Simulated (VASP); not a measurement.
# Gd (Fd-3m) in VASP: single point with r2SCAN

Aim: the single point of Gd with r2SCAN.

All numbers are computed with VASP 6.6.1; they aren't measurements. Logs are shortened: lines on timing, memory, paths and dates and some standing lists are left out, and cuts for length are marked.

**1. The cell of the first run**

Symmetry: Fd-3m, No. 227, cubic system. Conventional cell: a = 7.525 Å, b = 7.525 Å, c = 7.525 Å, α = 90.00°, β = 90.00°, γ = 90.00°. Gd (site symmetry -43m) has 4 Gd at 3.26 Å within 4.3 Å.

This isn't the form of Gd at room conditions, which is hcp.

**2. Single point, r2SCAN, collinear spin, ferromagnetic start**

The input, POSCAR:

```
Gd
1.0
    0.0000000000      3.7627488183      3.7627488183
    3.7627488183      0.0000000000      3.7627488183
    3.7627488183      3.7627488183      0.0000000000
Gd
2
Direct
    0.0000000000      0.0000000000      0.0000000000
    0.2500000000      0.2500000000      0.2500000000
```

The input, INCAR.step1:

```
PREC = Accurate
ENCUT = 520
ISMEAR = 1
SIGMA = 0.05
LREAL = F
LASPH = T
NELM = 150
ISPIN = 2
MAGMOM = 7 7
LMAXMIX = 6
NBANDS = 29
GGA = PE
ALGO = Normal
EDIFF = 1E-4
LWAVE = T
LCHARG = F
```

The input, INCAR.step2:

```
PREC = Accurate
ENCUT = 520
EDIFF = 1E-6
ISMEAR = 1
SIGMA = 0.05
LREAL = F
LASPH = T
NELM = 150
ALGO = Normal
ISIF = 2
LWAVE = F
LCHARG = F
ISPIN = 2
MAGMOM = 7 7
LORBIT = 11
LMAXMIX = 6
METAGGA = R2SCAN
LMIXTAU = T
NBANDS = 29
ISTART = 1
```

The input, KPOINTS:

```
Automatic mesh
0
Gamma
  6 6 6
```

Potentials or basis: VASP PAW PBE potentials, release 64 (Gd).

The run is started by

```bash
cat potpaw_PBE.64/Gd/POTCAR > POTCAR
cp INCAR.step1 INCAR
mpirun -np 1 vasp_std > vasp.out
cp INCAR.step2 INCAR
mpirun -np 1 vasp_std > vasp.out
```

OUTCAR:

```text
PREC = Accurate
   ENCUT = 520
   EDIFF = 1E-6
   ISMEAR = 1
   LREAL = F
   LASPH = T
   NELM = 150
   ISIF = 2
   ISPIN = 2
   LORBIT = 11
   METAGGA = R2SCAN
   ISTART = 1

 ion  position               nearest neighbor table
   1  0.000  0.000  0.000-   2 3.26   2 3.26   2 3.26   2 3.26
   2  0.250  0.250  0.250-   1 3.26   1 3.26   1 3.26   1 3.26

  LATTYP: Found a face centered cubic cell.
 ALAT       =     7.5254976366

  Lattice vectors:

 A1 = (   0.0000000000,   3.7627488183,   3.7627488183)
 A2 = (   3.7627488183,   0.0000000000,   3.7627488183)
 A3 = (   3.7627488183,   3.7627488183,   0.0000000000)

Analysis of symmetry for initial positions (statically):
=====================================================================
 Subroutine PRICEL returns:
 Original cell was already a primitive cell.

 Routine SETGRP: Setting up the symmetry group for a
 face centered cubic supercell.

 Subroutine GETGRP returns: Found 48 space group operations
 (whereof 24 operations were pure point group operations)
 out of a pool of 48 trial point group operations.

The static configuration has the point symmetry T_d .
 The point group associated with its full space group is O_h .

Analysis of symmetry for dynamics (positions and initial velocities):
=====================================================================
 Subroutine PRICEL returns:
 Original cell was already a primitive cell.

 Routine SETGRP: Setting up the symmetry group for a
 face centered cubic supercell.

 Subroutine GETGRP returns: Found 48 space group operations
 (whereof 24 operations were pure point group operations)
 out of a pool of 48 trial point group operations.

The dynamic configuration has the point symmetry T_d .
 The point group associated with its full space group is O_h .

Analysis of structural, dynamic, and magnetic symmetry:
=====================================================================
 Subroutine PRICEL returns:
 Original cell was already a primitive cell.

 Routine SETGRP: Setting up the symmetry group for a
 face centered cubic supercell.

 Subroutine GETGRP returns: Found 48 space group operations
 (whereof 24 operations were pure point group operations)
 out of a pool of 48 trial point group operations.

The overall configuration has the point symmetry T_d .
 The point group associated with its full space group is O_h .

 Subroutine INISYM returns: Found 48 space group operations
 (whereof 24 operations are pure point group operations),
 and found     1 'primitive' translations

----------------------------------------------------------------------------------------

                                     Primitive cell

  volume of cell :     106.5481

  direct lattice vectors                    reciprocal lattice vectors
     0.000000000  3.762748818  3.762748818    -0.132881578  0.132881578  0.132881578
     3.762748818  0.000000000  3.762748818     0.132881578 -0.132881578  0.132881578
     3.762748818  3.762748818  0.000000000     0.132881578  0.132881578 -0.132881578

  length of vectors
     5.321330411  5.321330411  5.321330411     0.230157644  0.230157644  0.230157644

  position of ions in fractional coordinates (direct lattice)
     0.000000000  0.000000000  0.000000000
     0.250000000  0.250000000  0.250000000

  ion indices of the primitive-cell ions
   primitive index   ion index
                 1           1
                 2           2

----------------------------------------------------------------------------------------

 KPOINTS: Automatic mesh

Automatic generation of k-mesh.
 Grid dimensions read from file:
 generate k-points for:    6    6    6

 Generating k-lattice:

  Cartesian coordinates                     Fractional coordinates (reciprocal lattice)
    -0.022146930  0.022146930  0.022146930     0.166666667  0.000000000  0.000000000
     0.022146930 -0.022146930  0.022146930     0.000000000  0.166666667  0.000000000
     0.022146930  0.022146930 -0.022146930     0.000000000  0.000000000  0.166666667

  Length of vectors
     0.038359607  0.038359607  0.038359607

  Shift w.r.t. Gamma in fractional coordinates (k-lattice)
     0.000000000  0.000000000  0.000000000

 Subroutine IBZKPT returns following result:
 ===========================================

 Found     16 irreducible k-points:

 Following reciprocal coordinates:
            Coordinates               Weight
  0.000000  0.000000  0.000000      1.000000
  0.166667  0.000000  0.000000      8.000000
  0.333333  0.000000  0.000000      8.000000
  0.500000  0.000000  0.000000      4.000000
  0.166667  0.166667  0.000000      6.000000
  0.333333  0.166667  0.000000     24.000000
[... 8 lines left out ...]
 -0.333333  0.333333  0.166667     24.000000
 -0.333333  0.500000  0.166667     12.000000
   k-points           NKPTS =     16   k-points in BZ     NKDIM =     16   number of bands    NBANDS=     29
   number of dos      NEDOS =    301   number of ions     NIONS =      2
   total plane-waves  NPLWV =  64000
   dimension x,y,z NGX =    40 NGY =   40 NGZ =   40
   dimension x,y,z NGXF=    80 NGYF=   80 NGZF=   80
   ions per type =               2
   NGX,Y,Z   is equivalent  to a cutoff of  12.50, 12.50, 12.50 a.u.
   NGXF,Y,Z  is equivalent  to a cutoff of  24.99, 24.99, 24.99 a.u.
 SYSTEM =  unknown system
   PREC   = accura    normal or accurate (medium, high low for compatibility)
   ISTART =      1    job   : 0-new  1-cont  2-samecut
   ICHARG =      0    charge: 1-file 2-atom 10-const
   ISPIN  =      2    spin polarized calculation?
   LNONCOLLINEAR =      F non collinear calculations
   LSORBIT =      F    spin-orbit coupling
   LASPH  =      T    aspherical Exc in radial PAW
   ENCUT  =  520.0 eV  38.22 Ry    6.18 a.u.   9.89  9.89  9.89*2*pi/ulx,y,z
   NELM   =    150;   NELMIN=  2; NELMDL=  0     # of ELM steps
   EDIFF  = 0.1E-05   stopping-criterion for ELM
   LREAL  =      F    real-space projection
   EDIFFG = 0.1E-04   stopping-criterion for IOM
   NSW    =      0    number of steps for IOM
   IBRION =     -1    ionic relax: 0-MD 1-quasi-New 2-CG
   NFREE  =      0    steps in history (QN), initial steepest desc. (CG)
   ISIF   =      2    stress and relaxation
   ISYM   =      2    0-nonsym 1-usesym 2-fastsym
   POTIM  = 0.5000    time-step for ionic-motion
   TEBEG  =    0.0;   TEEND  =   0.0 temperature during run
   PSTRESS=    0.0 pullay stress
   NELECT =      36.0000    total number of electrons
   NUPDOWN=      -1.0000    fix difference up-down
   EMIN   =  10.00;   EMAX   =-10.00  energy-range for DOS
   EFERMI =   0.00;   METHOD = LEGACY
   ISMEAR =     1;   SIGMA  =   0.05  broadening in eV -4-tet -1-fermi 0-gaus
   EFERMI_NEDOS =   21; number of points for ismear=-14 and -15
   IALGO  =     38    algorithm
   IMIX   =      4    mixing-type and parameters
     AMIX     =   0.40;   BMIX     =  1.00
     AMIX_MAG =   1.60;   BMIX_MAG =  1.00
  volume/ion in A,a.u.               =      53.27       359.51
  Fermi-wavevector in a.u.,A,eV,Ry     =   1.140233  2.154729 17.689374  1.300132
  Thomas-Fermi vector in A             =   2.276936
   LORBIT       =     11    0 simple, 1 ext, 2 COOP (PROOUT), +10 PAW based schemes
   METAGGA = R2SCAN    functional components
   LHFCALC =     F    Hartree Fock is set to
   AEXX    =    0.0000 exact exchange contribution
   IVDW    =     0    specifies the selected vdW correction
   LEPSILON=     F    determine dielectric tensor
   LRPA    =     F    only Hartree local field effects (RPA)
 spin polarized calculation
 Methfessel and Paxton  Order N= 1 SIGMA  =   0.05
  energy-cutoff  :      520.00
  volume of cell :      106.55
 maximum number of plane-waves:      2884
   NGX = 19   NGY = 19   NGZ = 19

 number of electron      36.0000009 magnetization      18.7549372

 Free energy of the ion-electron system (eV)
  ---------------------------------------------------
  ext. energy  EPLUGINS =         0.00000000
  ---------------------------------------------------
  free energy    TOTEN  =       -78.90971271 eV

  energy without entropy =      -78.91076704  energy(sigma->0) =      -78.91006415

 E-fermi :   0.6904     XC(G=0):  -8.1654

 val. band max:        0.6631220275   @ k =   0.5000   0.1667   0.0000
 cond. band min:       0.6947742368   @ k =   0.1667   0.1667   0.0000
 fundamental gap:      0.0316522092
 Fermi energy:         0.6903829635

 spin component 1

 k-point     1 :       0.0000    0.0000    0.0000
  band No.  band energies     occupation
      1     -46.8106      1.00000
      2     -46.6448      1.00000
      3     -23.8057      1.00000
      4     -23.8057      1.00000
      5     -23.8057      1.00000
      6     -23.2854      1.00000
[... 21 lines left out ...]
     28       0.2611      1.00000
     29       2.0534      0.00000

 k-point     2 :       0.1667    0.0000    0.0000
  band No.  band energies     occupation
      1     -46.8025      1.00000
      2     -46.6530      1.00000
      3     -23.8202      1.00000
      4     -23.8202      1.00000
      5     -23.8020      1.00000
      6     -23.2916      1.00000
[... 21 lines left out ...]
     28       0.5950      1.01064
     29       1.4664     -0.00000

 k-point     3 :       0.3333    0.0000    0.0000
  band No.  band energies     occupation
      1     -46.7828      1.00000
      2     -46.6731      1.00000
      3     -23.8470      1.00000
      4     -23.8470      1.00000
      5     -23.7952      1.00000
      6     -23.3034      1.00000
[... 381 lines left out ...]
      4     -23.8930      1.00000
      5     -23.6470      1.00000
      6     -23.4544      1.00000
[... 21 lines left out ...]
     28       0.7760     -0.01804
     29       1.2344     -0.00000

 k-point    16 :      -0.3333    0.5000    0.1667
  band No.  band energies     occupation
      1     -46.7281      1.00000
      2     -46.7281      1.00000
      3     -23.9148      1.00000
      4     -23.9148      1.00000
      5     -23.5519      1.00000
      6     -23.5519      1.00000
[... 21 lines left out ...]
     28       0.7668     -0.02640
     29       1.5543     -0.00000
 Fermi energy:         0.6903829635

 spin component 2

 k-point     1 :       0.0000    0.0000    0.0000
  band No.  band energies     occupation
      1     -42.5308      1.00000
      2     -42.3605      1.00000
      3     -20.4629      1.00000
      4     -20.4629      1.00000
      5     -20.4629      1.00000
      6     -19.9711      1.00000
[... 21 lines left out ...]
     28       3.3575      0.00000
     29       4.7888      0.00000

 k-point     2 :       0.1667    0.0000    0.0000
  band No.  band energies     occupation
      1     -42.5225      1.00000
      2     -42.3690      1.00000
      3     -20.4780      1.00000
      4     -20.4779      1.00000
      5     -20.4618      1.00000
      6     -19.9752      1.00000
[... 21 lines left out ...]
     28       3.6977      0.00000
     29       4.0237      0.00000

 k-point     3 :       0.3333    0.0000    0.0000
  band No.  band energies     occupation
      1     -42.5022      1.00000
      2     -42.3896      1.00000
      3     -20.5055      1.00000
      4     -20.5054      1.00000
      5     -20.4610      1.00000
      6     -19.9820      1.00000
[... 382 lines left out ...]
      5     -20.3152      1.00000
      6     -20.1281      1.00000
[... 21 lines left out ...]
     28       3.9010      0.00000
     29       4.3510      0.00000

 k-point    16 :      -0.3333    0.5000    0.1667
  band No.  band energies     occupation
      1     -42.4461      1.00000
      2     -42.4461      1.00000
      3     -20.5762      1.00000
      4     -20.5761      1.00000
      5     -20.2231      1.00000
      6     -20.2231      1.00000
[... 21 lines left out ...]
     28       3.8157      0.00000
     29       4.3752      0.00000

------------------------ aborting loop because EDIFF is reached ----------------------------------------

  FORCE on cell =-STRESS in cart. coord.  units (eV):
  Direction    XX          YY          ZZ          XY          YZ          ZX
  --------------------------------------------------------------------------------------
  -------------------------------------------------------------------------------------
  Total       -0.0099151     -0.0099151     -0.0099151      0.0000000      0.0000000      0.0000000
  in kB       -0.1490953     -0.1490953     -0.1490953      0.0000000      0.0000000      0.0000000
  external PRESSURE =      -0.1490953 kB  Pullay stress =       0.0000000 kB

 VOLUME and BASIS-vectors are now :
 -----------------------------------------------------------------------------
  energy-cutoff  :      520.00
  volume of cell :      106.55
      direct lattice vectors                 reciprocal lattice vectors
     0.000000000  3.762748818  3.762748818    -0.132881578  0.132881578  0.132881578
     3.762748818  0.000000000  3.762748818     0.132881578 -0.132881578  0.132881578
     3.762748818  3.762748818  0.000000000     0.132881578  0.132881578 -0.132881578

 POSITION                                       TOTAL-FORCE (eV/Angst)
 -----------------------------------------------------------------------------------
      0.00000      0.00000      0.00000         0.000000     -0.000000     -0.000000
      1.88137      1.88137      1.88137        -0.000000      0.000000      0.000000
 -----------------------------------------------------------------------------------
    total drift:                               -0.000000     -0.000000      0.000000

  FREE ENERGIE OF THE ION-ELECTRON SYSTEM (eV)
  ---------------------------------------------------
  free  energy   TOTEN  =       -78.9097127118 eV

  energy  without entropy=      -78.9107670414  energy(sigma->0) =      -78.91006415

 total charge

# of ion       s       p       d       f       tot
--------------------------------------------------
    1        2.083   5.558   0.754   6.913  15.308
    2        2.083   5.558   0.754   6.913  15.308
--------------------------------------------------
tot          4.165  11.115   1.509  13.826  30.615

 magnetization (x)

# of ion       s       p       d       f       tot
--------------------------------------------------
    1        0.065  -0.111   0.741   6.911   7.606
    2        0.065  -0.111   0.741   6.911   7.606
--------------------------------------------------
tot          0.130  -0.223   1.482  13.822  15.212
```

Wall time 14 min (1 thread of AMD EPYC 7R43 (Zen 3), shared host); peak memory 0.32 GiB.

Results:

```yaml
Free_energy: -78.9097 eV
Pressure: 0.0 GPa
Net_moment: 18.75 μB per cell
Site_moments: Gd +7.61 μB
Valence_electrons_inside_the_program's_atomic_spheres: Gd 15.31
```

Caveat: the highest band isn't always empty, so the run may have too few bands; the PAW data sets were made with another functional, which shifts forces and pressure a little; spin-orbit coupling is left out, which moves the levels of the heavy elements; semilocal functionals describe open f shells poorly, which spoils levels, moments and volumes. The state reached can hang on the start; a lower one may exist.

Checking the settings:

The output of the VASP run above holds a warning:

```
Your highest band is occupied at some k-points! Unless you are
performing a calculation for an insulator or semiconductor, without
unoccupied bands, you have included TOO FEW BANDS!! Please increase
the parameter NBANDS in file INCAR to ensure that the highest band
is unoccupied at all k-points. It is always recommended to include
a few unoccupied bands to accelerate the convergence of
molecular-dynamics runs (even for insulators or semiconductors),
since the presence of unoccupied bands improves wavefunction
prediction and helps to suppress 'band-crossings'.
```

With 29 bands the highest one wasn't always empty. A run without an empty band can't tell whether further states should be occupied, and if they should, its results are off.

The run was repeated with this line in the INCAR, and nothing else changed:

```
NBANDS = 41
```

The warning no longer appears.

|  | first run | second run |
| --- | --- | --- |
| energy per atom, σ → 0 (eV) | -39.4550 | -39.4550 |
| pressure (GPa) | -0.01 | -0.05 |
| size of the cell's net moment (μB) | 18.75 | 18.75 |

Here the changes are small in absolute terms, which could only be known by checking.

Both runs used VASP 6.6.1, the later one in a build with local bug fixes. The second took 18 min on one core of an Intel Xeon Platinum 8375C, on a shared host.
